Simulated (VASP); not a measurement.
# Mg2ZnO3: single point with PBEsol+D4+U

Mg2ZnO3:

```
CELL_PARAMETERS angstrom
3.03300 0.00000 0.00000
-1.51650 2.62665 0.00000
0.00000 0.00000 7.40332
ATOMIC_POSITIONS crystal
Mg 0.33333 0.66667 0.66580
Mg 0.66667 0.33333 0.33420
Zn 0.00000 0.00000 0.00000
O 0.33333 0.66667 0.17262
O 0.66667 0.33333 0.82738
O 0.00000 0.00000 0.50000
```

```
Program             : VASP 6.6.1
Task                : single point
Functional          : PBEsol
Dispersion          : D4
Potentials or basis : VASP PAW PBE potentials, release 64 (Mg_sv, Zn, O)
Cutoff              : 600 eV
k mesh              : 7 × 7 × 3
Occupations         : gaussian, width 0.01 eV
Spin                : no spin polarisation
Hubbard terms       : Zn d U = 4.0 eV
```

```json
{
  "Pressure": "-10.0 GPa",
  "Largest force": "0.451 eV/Å",
  "Band gap on the k mesh": "3.05 eV, indirect (least direct gap 3.15 eV)",
  "Dispersion energy per atom": "-0.110 eV"
}
```

Forces on the atoms (eV/Å):
```
Mg   0.000  0.000  0.037
Mg   0.000  0.000 -0.037
Zn   0.000  0.000  0.000
O    0.000  0.000 -0.451
O    0.000  0.000  0.451
O    0.000  0.000  0.000
```

Stress tensor (GPa, compression positive):
```
 -9.96   0.00   0.00
  0.00  -9.96   0.00
  0.00   0.00 -10.07
```

Levels at points of the mesh, in eV from the valence-band top:
```
           k point  band 21  band 22  band 23  band 24  band 25  band 26  band 27  band 28  band 29  band 30
(0.00, 0.00, 0.00)    -0.26    -0.23    -0.23    -0.10    -0.10     3.05     6.45     6.70    11.25    11.89
```

Eigenvalues of the final occupation matrices:
| site | spin | trace | eigenvalues |
| --- | --- | --- | --- |
| site 3 d | 1 | 5.00 | 0.99 0.99 0.99 1.02 1.02 |
| site 3 d | 2 | 5.00 | 0.99 0.99 0.99 1.02 1.02 |

Wall time 32 s on 1 thread of AMD EPYC 9R45 96-Core Processor (Zen 5), on a shared host, peak memory 0.17 GiB.

Caveat: the cutoff is under 1.25 times the usual one of these potentials, so pressure, stress and relaxed cells hold a basis-set (Pulay) error; the PAW data sets were made with another functional, which shifts forces and pressure a little. A k mesh can miss the band edges.

A closer look at the VASP input:

There is a fault in the input of the VASP run above. ENCUT = 600 eV leaves little margin over the default cutoff (ENMAX) of the Mg_sv potential. An incomplete basis shows most in the stress, where it acts as a false pressure (Pulay stress), and so also in a relaxed cell. The usual choice for stresses is about 1.3 times the largest ENMAX.

The run was repeated with this line in the INCAR, all else as before:

```
ENCUT = 650
```

|  | first run | second run |
| --- | --- | --- |
| pressure (GPa) | -9.99 | -10.24 |
| gap on the k mesh (eV) | 3.05 | 3.05 |
| largest force on an atom (eV/Å) | 0.451 | 0.448 |

With the change the pressure falls by 0.25 GPa. As far as this setting goes, the second run's values are the better ones. The other settings and the input cell are as before, and weren't tested.

Both runs used VASP 6.6.1, the later one in a build with local bug fixes that don't change this comparison. The second took 40 s on one core of an Intel Xeon 6975P-C, on a shared host.

The run was launched with:

```sh
cat potpaw_PBE.64/Mg_sv/POTCAR potpaw_PBE.64/Zn/POTCAR potpaw_PBE.64/O/POTCAR > POTCAR
mpirun -np 1 vasp_std > vasp.out
```
